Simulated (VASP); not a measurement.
## TiAl5: relaxation of cell and atoms with PBE

The system is TiAl5.

```
Ti Al
1.0
     2.86432    0.00000    0.00000
    -1.43216    2.48057    0.00000
     0.00000    0.00000   14.01966
Ti Al
1 5
Direct
  0.66667 0.33333 0.33957
  0.00000 0.00000 0.00712
  0.33333 0.66667 0.17487
  0.33333 0.66667 0.50276
  0.66667 0.33333 0.66868
  0.33333 0.66667 0.83922
```

The cell was generated, and may not be a known phase.

| Quantity | Value |
| --- | --- |
| Program | VASP 6.6.1 |
| Task | relaxation of cell and atoms |
| Functional | PBE |
| Potentials or basis | VASP PAW PBE potentials, release 64 (Ti_sv, Al) |
| Cutoff | 600 eV |
| k mesh | 18 × 18 × 4 |
| Occupations | gaussian, width 0.1 eV |
| Spin | no spin polarisation |
| Dipole correction | no |
| Further INCAR settings | ALGO = Fast; EDIFF = 1e-06; IBRION = 2; EDIFFG = -0.01; NSW = 100; ISIF = 3 |

```yaml
Relaxed_volume: 16.64 Å³/atom
Relaxed_cell: a = 2.870 Å, b = 2.870 Å, c = 13.997 Å, α = 90.00°, β = 90.00°, γ = 120.00°
Space_group_after_relaxing_to_0.1_Å: P3m1 (No. 156)
Energy_gained_by_relaxing: 0.3 meV/atom
Ionic_steps: 11
Pressure_after_relaxing: 0.0 GPa
Largest_force_after_relaxing: 0.004 eV/Å
```

Forces on the atoms (eV/Å):
```
Ti   0.000  0.000  0.002
Al   0.000  0.000  0.001
Al   0.000  0.000  0.004
Al   0.000  0.000 -0.001
Al   0.000  0.000 -0.004
Al   0.000  0.000 -0.002
```

Step by step:
```
step  energy change (eV)  largest force (eV/Å)  pressure (GPa)  volume (Å³)
   1              0.0000                0.0988            0.07        99.61
   2             -0.0010                0.0605            0.02        99.71
   3             -0.0013                0.0428           -0.01        99.76
   4             -0.0014                0.0245           -0.06        99.85
   5             -0.0014                0.0202           -0.05        99.82
   6             -0.0015                0.0117            0.01        99.74
   7             -0.0015                0.0130            0.08        99.67
   8             -0.0016                0.0139            0.05        99.73
   9             -0.0016                0.0152            0.02        99.77
  10             -0.0016                0.0111            0.00        99.80
  11             -0.0016                0.0040           -0.05        99.84
```

Final structure:
```
Ti Al
1.0
     2.87000    0.00000    0.00000
    -1.43500    2.48549    0.00000
     0.00000    0.00000   13.99679
Ti Al
1 5
Direct
  0.66667 0.33333 0.33955
  0.00000 0.00000 0.00716
  0.33333 0.66667 0.17599
  0.33333 0.66667 0.50224
  0.66667 0.33333 0.66862
  0.33333 0.66667 0.83867
```

Levels at points of the mesh, in eV from the Fermi level:
| k point | band 11 | band 12 | band 13 | band 14 | band 15 | band 16 |
| --- | --- | --- | --- | --- | --- | --- |
| (0.00, 0.00, 0.00) | -3.21 | -0.68 | 1.15 | 1.15 | 1.56 | 2.57 |
| (0.50, 0.00, 0.00) | -2.86 | -1.97 | -1.70 | -0.78 | -0.39 | -0.08 |
| (0.00, 0.00, 0.50) | -1.93 | -1.23 | 1.15 | 1.15 | 1.22 | 2.57 |
| (0.50, 0.00, 0.50) | -2.72 | -2.20 | -1.59 | -1.21 | -0.04 | 0.66 |

It took 52 min on 1 thread of Intel(R) Xeon(R) Platinum 8488C (Sapphire Rapids) (shared host), peak memory 0.47 GiB.

Caveat: the highest band isn't always empty, so the run may have too few bands.

Refining the calculation:

The output of the VASP run above holds a warning:

```
Your highest band is occupied at some k-points! Unless you are
performing a calculation for an insulator or semiconductor, without
unoccupied bands, you have included TOO FEW BANDS!! Please increase
the parameter NBANDS in file INCAR to ensure that the highest band
is unoccupied at all k-points. It is always recommended to include
a few unoccupied bands to accelerate the convergence of
molecular-dynamics runs (even for insulators or semiconductors),
since the presence of unoccupied bands improves wavefunction
prediction and helps to suppress 'band-crossings'.
```

With 17 bands the highest one wasn't always empty. A run without an empty band can't tell whether further states should be occupied, and if they should, its results are off.

So the calculation was run again with this line in the INCAR, and nothing else changed:

```
NBANDS = 24
```

The warning no longer appears.

|  | first run | second run |
| --- | --- | --- |
| relaxed volume per atom (Å³) | 16.64 | 16.63 |
| relaxed length of the first cell vector (Å) | 2.870 | 2.869 |
| relaxed length of the third cell vector (Å) | 13.997 | 13.997 |

Here the values hardly move, which could only be known by checking.

Both runs used VASP 6.6.1, the later one in a build with local bug fixes. The second took 33 min on one core of an Intel Xeon Platinum 8259CL, on a shared host.

Launch command:

```sh
cat potpaw_PBE.64/Ti_sv/POTCAR potpaw_PBE.64/Al/POTCAR > POTCAR
mpirun -np 1 vasp_std > vasp.out
```
